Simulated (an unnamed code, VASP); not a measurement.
**MoS2: VASP beside the unnamed code**

One calculation is typed for both programs; each brings its own data sets. How far apart do they land? The cell is taken from a series of runs on this material, whose earlier steps may have relaxed, scaled, displaced or heated it; both programs get it as it stands.

Main program and level: unnamed code; plane waves, with VASP 6.6.1 beside it; PBEsol.

**1. Set-up**

The cell holds 3 atoms: 1 Mo and 2 S. Its edges and angles: a = 3.112 Å, b = 3.182 Å, c = 29.504 Å, α = 90.0°, β = 90.0°, γ = 119.3°. Vacuum lies along c.

As a file:

```cif
data_structure
_symmetry_space_group_name_H-M 'P 1'
_symmetry_Int_Tables_number 1
_cell_length_a 3.1120
_cell_length_b 3.1823
_cell_length_c 29.5040
_cell_angle_alpha 90.000
_cell_angle_beta 90.000
_cell_angle_gamma 119.272
_cell_volume 254.88
loop_
_atom_site_label
_atom_site_type_symbol
_atom_site_fract_x
_atom_site_fract_y
_atom_site_fract_z
_atom_site_occupancy
Mo1 Mo 0.00000 0.00000 0.33894 1
S2 S 0.32992 0.65984 0.39248 1
S3 S 0.67008 0.34016 0.28540 1
```

**2. VASP: zone-centre phonons, PBEsol, pair 1**

Second derivatives magnify differences that forces hide, and they need a tight electronic threshold.

Lines of VASP's logs that name or quote its potential files are left out.

INCAR

```
SYSTEM = MoS2
PREC = Accurate
ENCUT = 500
EDIFF = 1E-08
NELM = 120
ISMEAR = 1
SIGMA = 0.2
LREAL = .FALSE.
ALGO = Normal
GGA = PS
NBANDS = 19
LASPH = .TRUE.
LORBIT = 11
LWAVE = .FALSE.
LCHARG = .FALSE.
ISIF = 2
LDIPOL = .TRUE.
IDIPOL = 3
DIPOL = 0.5 0.5 0.339
LVHAR = .TRUE.
IBRION = 8
GGA_COMPAT = .FALSE.
NELMDL = -8
KPAR = 2
```

POSCAR

```
MoS2
1.0
    3.1120395930      0.0000000000      0.0000000000
   -1.5560197965      2.7759585056      0.0000000000
    0.0000000000      0.0000000000     29.5040000000
Mo S
1 2
Direct
    0.0000000000      0.0000000000      0.3389370933
    0.3299179807      0.6598359614      0.3924751757
    0.6700820193      0.3401640386      0.2853990109
```

KPOINTS

```
Automatic mesh
0
Gamma
15 15 1
0 0 0
```

PAW data sets: Mo_sv and S (PBE family, release 64).

Launch:

```sh
$ mpirun -np 2 vasp_std
```

Numbers of over 12 decimals in the logs are rounded to 6 here.

The program printed:

```text
[banner, memory and clock lines left out]
running    2 mpi-ranks, on    1 nodes
 distrk:  each k-point on    1 cores,    2 groups
 distr:  one band on    1 cores,    1 groups

 POSCAR found type information on POSCAR MoS
 POSCAR found :  2 types and       3 ions
|                                                                             |
|               ----> ADVICE to this user running VASP <----                  |
|                                                                             |
|     You enforced a specific xc type in the INCAR file but a different       |
|     [... a line on the potential file left out ...]
|     I HOPE YOU KNOW WHAT YOU ARE DOING!                                     |
|                                                                             |

 LDA part: xc-table for (Slater+PW92), standard interpolation
 POSCAR, INCAR and KPOINTS ok, starting setup
 FFT: planning ... GRIDC
 FFT: planning ... GRID_SOFT
 FFT: planning ... GRID
 WAVECAR not read
 entering main loop
       N       E                     dE             d eps       ncg     rms          rms(c)
DAV:   1     0.147983662878E+03    0.14798E+03   -0.12683E+04  3456   0.996E+02
DAV:   2    -0.107157578708E+02   -0.15870E+03   -0.15530E+03  3429   0.215E+02
DAV:   3    -0.239438493395E+02   -0.13228E+02   -0.13111E+02  3321   0.567E+01
DAV:   4    -0.241302991488E+02   -0.18645E+00   -0.18510E+00  3282   0.727E+00
DAV:   5    -0.241340943357E+02   -0.37952E-02   -0.37942E-02  3309   0.104E+00
DAV:   6    -0.241342197915E+02   -0.12546E-03   -0.12545E-03  3342   0.171E-01
DAV:   7    -0.241342255332E+02   -0.57417E-05   -0.57419E-05  3345   0.327E-02
DAV:   8    -0.241342258490E+02   -0.31585E-06   -0.31569E-06  3353   0.707E-03    0.244E+01
DAV:   9    -0.231400556411E+02    0.99417E+00   -0.14995E+01  2513   0.218E+01    0.943E+00
DAV:  10    -0.230382575448E+02    0.10180E+00   -0.11481E+01  2567   0.174E+01    0.698E+00
DAV:  11    -0.225497966712E+02    0.48846E+00   -0.25095E+00  2563   0.859E+00    0.172E+00
DAV:  12    -0.225569349093E+02   -0.71382E-02   -0.10329E-01  2986   0.186E+00    0.103E+00
DAV:  13    -0.225478753810E+02    0.90595E-02   -0.55904E-02  2699   0.132E+00    0.171E-01
DAV:  14    -0.225475995678E+02    0.27581E-03   -0.18440E-03  2871   0.267E-01    0.761E-02
[...]
DAV:  23    -0.225478695200E+02   -0.12153E-04   -0.39182E-07  2742   0.177E-03    0.481E-04
DAV:  24    -0.225478737828E+02   -0.42627E-05   -0.94938E-08  2903   0.106E-03    0.449E-04
DAV:  25    -0.225478765386E+02   -0.27558E-05   -0.60488E-08  2632   0.638E-04    0.379E-04
DAV:  26    -0.225478775930E+02   -0.10544E-05   -0.15140E-08  2642   0.341E-04    0.141E-04
DAV:  27    -0.225478777531E+02   -0.16015E-06    0.12085E-10  2128   0.884E-05    0.866E-05
DAV:  28    -0.225478778820E+02   -0.12891E-06   -0.45993E-10  1979   0.125E-04    0.573E-05
DAV:  29    -0.225478778978E+02   -0.15705E-07    0.60337E-10  1816   0.518E-05    0.175E-05
DAV:  30    -0.225478779026E+02   -0.48767E-08    0.63492E-10  1594   0.254E-05
   1 F= -.22547878E+02 E0= -.22547020E+02  d E =-.257295E-02
 Linear response reoptimize wavefunctions to high precision
DAV:   1    -0.225478779041E+02   -0.14843E-08    0.66611E-10  1874   0.130E-05
DAV:   2    -0.225478779041E+02    0.14552E-10    0.67215E-10  1537   0.428E-06
 Linear response DOF=           6
 Linear response progress:
  Degree of freedom:   1/  6
       N       E                     dE             d eps       ncg     rms          rms(c)
RMM:   1    -0.768954682477E+00   -0.76895E+00    0.36088E+00  2630   0.205E+01
RMM:   2    -0.566560291500E+00    0.20239E+00   -0.27858E-01  3650   0.366E+00    0.137E-01
RMM:   3    -0.566157599901E+00    0.40269E-03   -0.62706E-03  4827   0.510E-01    0.708E-02
RMM:   4    -0.565155469056E+00    0.10021E-02   -0.66862E-04  5314   0.163E-01    0.263E-02
RMM:   5    -0.564950801044E+00    0.20467E-03   -0.10433E-04  5611   0.523E-02    0.662E-03
RMM:   6    -0.564991408470E+00   -0.40607E-04   -0.16098E-05  5147   0.172E-02    0.254E-03
RMM:   7    -0.565005123720E+00   -0.13715E-04   -0.10871E-05  5283   0.721E-03    0.159E-03
[...]
RMM:   7    -0.570820860698E+00   -0.28114E-04   -0.29960E-06  5008   0.893E-03    0.197E-03
RMM:   8    -0.570828813769E+00   -0.79531E-05   -0.57581E-07  5143   0.409E-03    0.967E-04
RMM:   9    -0.570836317920E+00   -0.75042E-05   -0.10047E-06  5192   0.200E-03    0.119E-04
RMM:  10    -0.570836506263E+00   -0.18834E-06    0.30097E-07  5848   0.920E-04    0.723E-05
RMM:  11    -0.570837603557E+00   -0.10973E-05   -0.98838E-08  5383   0.480E-04    0.237E-05
RMM:  12    -0.570838124524E+00   -0.52097E-06   -0.15190E-07  5571   0.279E-04    0.768E-06
RMM:  13    -0.570838198470E+00   -0.73946E-07   -0.91839E-08  5879   0.158E-04    0.645E-06
RMM:  14    -0.570838431437E+00   -0.23297E-06    0.11838E-08  5159   0.109E-04    0.260E-06
RMM:  15    -0.570838405165E+00    0.26271E-07   -0.67613E-08  5526   0.646E-05    0.283E-06
RMM:  16    -0.570838517589E+00   -0.11242E-06   -0.22056E-08  5023   0.507E-05    0.116E-06
RMM:  17    -0.570838521027E+00   -0.34384E-08   -0.21590E-08  5430   0.339E-05    0.630E-07
 first order change of Fermi-energy  -0.11109E-01
 force on displaced ion       1 direction 2 :   0.000  -5.887   0.633
 Linear response progress:
[...]
RMM:  13    -0.721865187367E+00   -0.47295E-05   -0.30863E-06  4652   0.318E-03    0.295E-04
RMM:  14    -0.721862129816E+00    0.30576E-05   -0.25090E-08  5175   0.862E-04    0.346E-04
[...]
RMM:  21    -0.721832721626E+00    0.11438E-06   -0.17770E-07  4648   0.512E-05    0.281E-06
RMM:  22    -0.721833013091E+00   -0.29146E-06   -0.17860E-07  4617   0.357E-05    0.383E-06
RMM:  23    -0.721833213903E+00   -0.20081E-06   -0.16884E-07  4811   0.241E-05    0.196E-06
RMM:  24    -0.721833658821E+00   -0.44492E-06   -0.19100E-07  4491   0.264E-05    0.138E-06
RMM:  25    -0.721833728032E+00   -0.69210E-07   -0.17662E-07  4476   0.198E-05    0.514E-07
RMM:  26    -0.721833752670E+00   -0.24638E-07   -0.18887E-07  4479   0.184E-05    0.424E-07
RMM:  27    -0.721833755179E+00   -0.25095E-08   -0.17591E-07  3828   0.170E-05    0.142E-07
RMM:  28    -0.721833755411E+00   -0.23217E-09   -0.20757E-07  3492   0.168E-05    0.652E-08
 first order change of Fermi-energy   0.23253E+00
 force on displaced ion       1 direction 3 :   0.000   0.690 -56.353
 Linear response progress:
  Degree of freedom:   4/  6
       N       E                     dE             d eps       ncg     rms          rms(c)
RMM:   1    -0.103523112445E+00   -0.10352E+00   -0.12308E-01 10616   0.175E+00
RMM:   2    -0.904246970104E-01    0.13098E-01   -0.11933E-02  7204   0.550E-01    0.117E-01
RMM:   3    -0.908386049536E-01   -0.41391E-03   -0.56972E-04  7125   0.123E-01    0.649E-02
RMM:   4    -0.911337199197E-01   -0.29511E-03   -0.10185E-04  7360   0.521E-02    0.126E-02
RMM:   5    -0.911127370694E-01    0.20983E-04   -0.39773E-06  7762   0.120E-02    0.560E-03
RMM:   6    -0.910926951734E-01    0.20042E-04   -0.36271E-07  7548   0.406E-03    0.207E-03
RMM:   7    -0.911015362797E-01   -0.88411E-05   -0.10901E-07  7253   0.157E-03    0.913E-04
RMM:   8    -0.911035058703E-01   -0.19696E-05   -0.20595E-08  7248   0.760E-04    0.305E-04
RMM:   9    -0.911032295552E-01    0.27632E-06   -0.17006E-08  8276   0.246E-04    0.132E-04
RMM:  10    -0.911029108872E-01    0.31867E-06   -0.21915E-08  7665   0.667E-05    0.502E-05
RMM:  11    -0.911027581584E-01    0.15273E-06   -0.66426E-09  7882   0.534E-05    0.580E-06
RMM:  12    -0.911027765929E-01   -0.18435E-07   -0.22212E-08  8156   0.237E-05    0.291E-06
RMM:  13    -0.911027852036E-01   -0.86108E-08   -0.26847E-08  7818   0.181E-05    0.894E-07
 first order change of Fermi-energy  -0.39264E-02
 force on displaced ion       2 direction 1 :  -6.041   0.079  -0.004
 Linear response progress:
  Degree of freedom:   5/  6
       N       E                     dE             d eps       ncg     rms          rms(c)
RMM:   1    -0.105775794397E+00   -0.10578E+00   -0.12833E-01  6002   0.176E+00
RMM:   2    -0.919300817056E-01    0.13846E-01   -0.12577E-02  4069   0.563E-01    0.122E-01
RMM:   3    -0.923386645844E-01   -0.40858E-03   -0.57059E-04  4029   0.129E-01    0.675E-02
[... 4 lines left out ...]
RMM:   8    -0.926029655099E-01   -0.32890E-05   -0.20380E-07  4270   0.905E-04    0.986E-04
RMM:   9    -0.926085353487E-01   -0.55698E-05   -0.44889E-08  4099   0.916E-04    0.134E-04
RMM:  10    -0.926081255557E-01    0.40979E-06    0.13363E-07  4515   0.220E-04    0.650E-05
RMM:  11    -0.926075770686E-01    0.54849E-06    0.96179E-09  4261   0.892E-05    0.207E-05
RMM:  12    -0.926076834628E-01   -0.10639E-06   -0.11033E-08  4619   0.396E-05    0.661E-06
RMM:  13    -0.926077242599E-01   -0.40797E-07    0.20466E-08  4324   0.266E-05    0.309E-06
RMM:  14    -0.926077109816E-01    0.13278E-07    0.15133E-08  4242   0.225E-05    0.239E-06
RMM:  15    -0.926077034121E-01    0.75695E-08    0.96984E-09  4429   0.258E-05    0.109E-06
 first order change of Fermi-energy   0.60819E-01
 force on displaced ion       2 direction 2 :   0.000  -5.476   0.253
 Linear response progress:
  Degree of freedom:   6/  6
       N       E                     dE             d eps       ncg     rms          rms(c)
RMM:   1    -0.215609080557E+00   -0.21561E+00   -0.31078E-01  6325   0.235E+00
RMM:   2    -0.154068694824E+00    0.61540E-01   -0.25396E-02  4145   0.837E-01    0.426E-01
RMM:   3    -0.150219670335E+00    0.38490E-02   -0.23436E-02  4297   0.511E-01    0.325E-01
RMM:   4    -0.147674044453E+00    0.25456E-02   -0.24341E-03  3713   0.212E-01    0.155E-01
RMM:   5    -0.147897278393E+00   -0.22323E-03   -0.31280E-04  3924   0.870E-02    0.638E-02
RMM:   6    -0.148144348270E+00   -0.24707E-03   -0.10463E-04  3865   0.581E-02    0.333E-02
RMM:   7    -0.148142405615E+00    0.19427E-05   -0.26256E-05  3885   0.318E-02    0.122E-02
RMM:   8    -0.148249485724E+00   -0.10708E-03   -0.51329E-06  4362   0.103E-02    0.296E-03
RMM:   9    -0.148270782718E+00   -0.21297E-04   -0.10165E-06  4110   0.258E-03    0.218E-03
RMM:  10    -0.148346582422E+00   -0.75800E-04   -0.31729E-06  4000   0.468E-03    0.965E-04
RMM:  11    -0.148366313763E+00   -0.19731E-04   -0.56977E-07  4064   0.184E-03    0.776E-04
RMM:  12    -0.148385477963E+00   -0.19164E-04   -0.14426E-06  4278   0.212E-03    0.339E-04
RMM:  13    -0.148383751857E+00    0.17261E-05   -0.22414E-07  4158   0.488E-04    0.209E-04
RMM:  14    -0.148385096933E+00   -0.13451E-05   -0.12574E-06  4554   0.110E-03    0.115E-04
[...]
RMM:  20    -0.148378509497E+00    0.10214E-06   -0.58735E-07  4236   0.352E-05    0.317E-06
RMM:  21    -0.148378539103E+00   -0.29606E-07   -0.69637E-07  4204   0.249E-05    0.143E-06
RMM:  22    -0.148378612486E+00   -0.73383E-07   -0.69655E-07  3925   0.201E-05    0.101E-06
RMM:  23    -0.148378678894E+00   -0.66408E-07   -0.70291E-07  3800   0.171E-05    0.103E-06
RMM:  24    -0.148378764831E+00   -0.85937E-07   -0.70474E-07  3893   0.169E-05    0.553E-07
RMM:  25    -0.148378796495E+00   -0.31665E-07   -0.70520E-07  3894   0.161E-05    0.380E-07
RMM:  26    -0.148378803263E+00   -0.67674E-08   -0.71545E-07  3416   0.153E-05    0.123E-07
RMM:  27    -0.148378804403E+00   -0.11404E-08   -0.67624E-07  3228   0.151E-05    0.744E-08
 first order change of Fermi-energy  -0.33216E+00
 force on displaced ion       2 direction 3 :  -0.000   0.238  -6.142
 Linear response finished
```

Parts of OUTCAR (step 2):

```text
ion  position               nearest neighbor table
   1  0.000  0.000  0.339-   3 2.41   3 2.41   2 2.41   2 2.41   3 2.42   2 2.42
   2  0.330  0.660  0.392-   1 2.41   1 2.41   1 2.42
   3  0.670  0.340  0.285-   1 2.41   1 2.41   1 2.42

  LATTYP: Found a base centered orthorhombic cell.
 ALAT       =     3.1120395930
 B/A-ratio  =     1.7840123319
 C/A-ratio  =     9.4805991757

 Subroutine GETGRP returns: Found  4 space group operations
 (whereof  2 operations were pure point group operations)

The static configuration has the point symmetry C_1h.
 The point group associated with its full space group is C_2h.

 Found     64 irreducible k-points:

   k-points           NKPTS =     64   k-points in BZ     NKDIM =     64   number of bands    NBANDS=     19

   dimension x,y,z NGX =    24 NGY =   24 NGZ =  216
   dimension x,y,z NGXF=    48 NGYF=   48 NGZF=  432

   ENCUT  =  500.0 eV  36.75 Ry    6.06 a.u.   5.67  5.80 53.79*2*pi/ulx,y,z

   NELECT =      26.0000    total number of electrons

 k-points in reciprocal lattice and weights: Automatic mesh
   0.00000000  0.00000000  0.00000000       0.004
   0.06666667  0.00000000  0.00000000       0.018
   0.13333333  0.00000000  0.00000000       0.018
   0.20000000  0.00000000  0.00000000       0.018
   0.26666667  0.00000000  0.00000000       0.018
   0.33333333  0.00000000  0.00000000       0.018
   0.40000000  0.00000000  0.00000000       0.018
   0.46666667  0.00000000  0.00000000       0.018
   0.00000000  0.06666667  0.00000000       0.009
[...]
0.00000000  0.46666667  0.00000000       0.009
   0.06666667  0.46666667  0.00000000       0.009

 dipolmoment           0.000000      0.000000      0.000000 electrons x Angstroem

 average (electrostatic) potential at core
       1 -84.6729       2 -94.5508       3 -94.5508

  Total        0.2238884     -1.4155481     -0.0103073      0.0000000      0.0009477      0.0000000
  in kB        1.4073534     -8.8980781     -0.0647910      0.0000000      0.0059575      0.0000000
  external PRESSURE =      -2.5185052 kB  Pullay stress =       0.0000000 kB

  energy-cutoff  :      500.00
  volume of cell :      254.88
      direct lattice vectors                 reciprocal lattice vectors
     3.112039593  0.000000000  0.000000000     0.321332673  0.180117966  0.000000000
    -1.556019796  2.775958506  0.000000000     0.000000000  0.360235932  0.000000000
     0.000000000  0.000000000 29.504000000     0.000000000  0.000000000  0.033893709

 POSITION                                       TOTAL-FORCE (eV/Angst)
 -----------------------------------------------------------------------------------
      0.00000      0.00000     10.00000         0.000000      0.000000      0.000000
      0.00000      1.83168     11.57959        -0.000000      0.000362      0.003885
      1.55602      0.94428      8.42041         0.000000     -0.000362     -0.003885
 -----------------------------------------------------------------------------------
    total drift:                               -0.000000      0.000000      0.000026

 Eigenvectors and eigenvalues of the dynamical matrix
 ----------------------------------------------------

   1 f  =   13.244937 THz    83.220393 2PiTHz  441.803538 cm-1    54.776633 meV
             X         Y         Z           dx          dy          dz
      0.000000  0.000000 10.000000     0.000000   -0.016814    0.927439
      0.000000  1.831677 11.579588     0.000000    0.015282   -0.263729
      1.556020  0.944281  8.420412    -0.000000    0.015282   -0.263729

   2 f  =   10.725005 THz    67.387193 2PiTHz  357.747655 cm-1    44.355036 meV
             X         Y         Z           dx          dy          dz
      0.000000  0.000000 10.000000     0.000000   -0.000000    0.000000
      0.000000  1.831677 11.579588     0.000000    0.015067   -0.706946
      1.556020  0.944281  8.420412    -0.000000   -0.015067    0.706946

   3 f  =    7.848900 THz    49.316096 2PiTHz  261.811136 cm-1    32.460429 meV
             X         Y         Z           dx          dy          dz
      0.000000  0.000000 10.000000     0.000000   -0.000000    0.000000
      0.000000  1.831677 11.579588    -0.707107   -0.000000   -0.000000
      1.556020  0.944281  8.420412     0.707107    0.000000    0.000000

   4 f  =    7.835375 THz    49.231113 2PiTHz  261.359979 cm-1    32.404493 meV
             X         Y         Z           dx          dy          dz
      0.000000  0.000000 10.000000    -0.000000   -0.000000   -0.000000
      0.000000  1.831677 11.579588     0.000000   -0.706946   -0.015067
      1.556020  0.944281  8.420412    -0.000000    0.706946    0.015067

   5 f  =    7.136960 THz    44.842844 2PiTHz  238.063370 cm-1    29.516083 meV
             X         Y         Z           dx          dy          dz
      0.000000  0.000000 10.000000    -0.633604   -0.000000    0.000000
      0.000000  1.831677 11.579588     0.547058    0.000000   -0.000000
      1.556020  0.944281  8.420412     0.547058   -0.000000    0.000000

   6 f  =    6.082623 THz    38.218245 2PiTHz  202.894449 cm-1    25.155694 meV
             X         Y         Z           dx          dy          dz
      0.000000  0.000000 10.000000     0.000000   -0.635804   -0.033684
      0.000000  1.831677 11.579588     0.000000    0.545211   -0.007368
      1.556020  0.944281  8.420412    -0.000000    0.545211   -0.007368

   7 f/i=    0.005894 THz     0.037034 2PiTHz    0.196607 cm-1     0.024376 meV
             X         Y         Z           dx          dy          dz
      0.000000  0.000000 10.000000     0.773657    0.000000   -0.000000
      0.000000  1.831677 11.579588     0.448026    0.000000   -0.000000
      1.556020  0.944281  8.420412     0.448026    0.000000   -0.000000

   8 f/i=    0.025153 THz     0.158039 2PiTHz    0.839005 cm-1     0.104023 meV
             X         Y         Z           dx          dy          dz
      0.000000  0.000000 10.000000    -0.000000    0.771557   -0.001243
      0.000000  1.831677 11.579588    -0.000000    0.449832   -0.000716
      1.556020  0.944281  8.420412    -0.000000    0.449832   -0.000716

   9 f/i=    7.293522 THz    45.826553 2PiTHz  243.285720 cm-1    30.163571 meV
             X         Y         Z           dx          dy          dz
      0.000000  0.000000 10.000000    -0.000000   -0.013058    0.372451
      0.000000  1.831677 11.579588    -0.000000    0.012757    0.656043
      1.556020  0.944281  8.420412    -0.000000    0.012757    0.656043

 ELASTIC MODULI CONTR FROM IONIC RELAXATION (kBar)
 Direction    XX          YY          ZZ          XY          YZ          ZX
 --------------------------------------------------------------------------------
 XX        -204.0126   -132.3286   -286.2814     -0.0000    104.3797      0.0000
 YY        -132.3286   -206.2183   -292.8627     -0.0000    -91.8500      0.0000
 ZZ        -286.2814   -292.8627   -497.1340     -0.0000      4.4304      0.0000
 XY          -0.0000     -0.0000     -0.0000    -43.7439     -0.0000     97.6690
 YZ         104.3797    -91.8500      4.4304     -0.0000   -264.8689      0.0000
 ZX           0.0000      0.0000      0.0000     97.6690      0.0000   -218.0702
 --------------------------------------------------------------------------------

 vacuum level on the upper side and lower side of the slab         2.682         2.682
```

This run has no spin polarisation, so a moment on Mo, if there is one, isn't seen. Energies printed during the response cycles are not total energies of the cell. The PAW data sets were made with PBE, which is usual practice but a small mismatch for other functionals.

**A fault in the set-up: the dipole correction in a response run**

The input of VASP's phonon run in step 2 combines linear response (IBRION = 8) with the dipole correction (LDIPOL). VASP doesn't warn of that, but in this version the combination can spoil the modes that move atoms along the normal. The modes show it: a free slab can be moved in any direction at no cost, so three of them must be zero, yet only two lie within 10 cm⁻¹ of zero.

The rerun leaves the dipole correction out. Changes to INCAR:

```diff
-LDIPOL = .TRUE.
-IDIPOL = 3
-DIPOL = 0.5 0.5 0.339
-LVHAR = .TRUE.
-KPAR = 2
+KPAR = 4
```

KPAR shares the k points among the ranks. The runs of the test:

| run | LDIPOL |
| --- | --- |
| first run | on |
| rerun | off |
| finite displacements | on |

The modes in cm⁻¹, with imaginary ones negative and each column sorted, so that a row need not be the same vibration throughout:

| no. | first run | rerun | finite displacements |
| --- | --- | --- | --- |
| 1 | -243.3 | -1.1 | -0.4 |
| 2 | -0.8 | -0.2 | -0.3 |
| 3 | -0.2 | -0.1 | 0.0 |
| 4 | 202.9 | 202.6 | 201.1 |
| 5 | 238.1 | 238.1 | 237.3 |
| 6 | 261.4 | 261.4 | 259.6 |
| 7 | 261.8 | 261.8 | 261.2 |
| 8 | 357.7 | 357.5 | 357.0 |
| 9 | 441.8 | 403.5 | 403.0 |

Finite displacements (IBRION = 6) are an independent check, and do work with the dipole correction. Row by row, the rerun and that check differ by at most 1.8 cm⁻¹. The first run was on 2 MPI ranks of Intel Xeon 6975P-C (Granite Rapids), shared host. The new runs used another build of VASP 6.6.1, on 4 MPI ranks of AMD EPYC (Zen 4) in a virtual machine, shared host.

Row by row, the first run and the rerun differ most at no. 1 (-243.3 against -1.1 cm⁻¹) and no. 9 (441.8 against 403.5 cm⁻¹). The new values replace the first ones. The other numbers above are still those of the first settings.

[end of part 1 of 2]

[Lines on the potential files, build, host, timing and source positions are cut from VASP's logs without a mark.]

[Logs are printed without paths, hosts, clocks, repeated set-up lines and the standing remarks that a program may print on its own settings, such as how far it seeks lower states.]

[Hosts, paths, dates, database ids (printed as entryN), source tags and the programs' standing remarks are cut or masked in the printed files.]

[VASP runs that did not converge can be left out without a line of their own.]
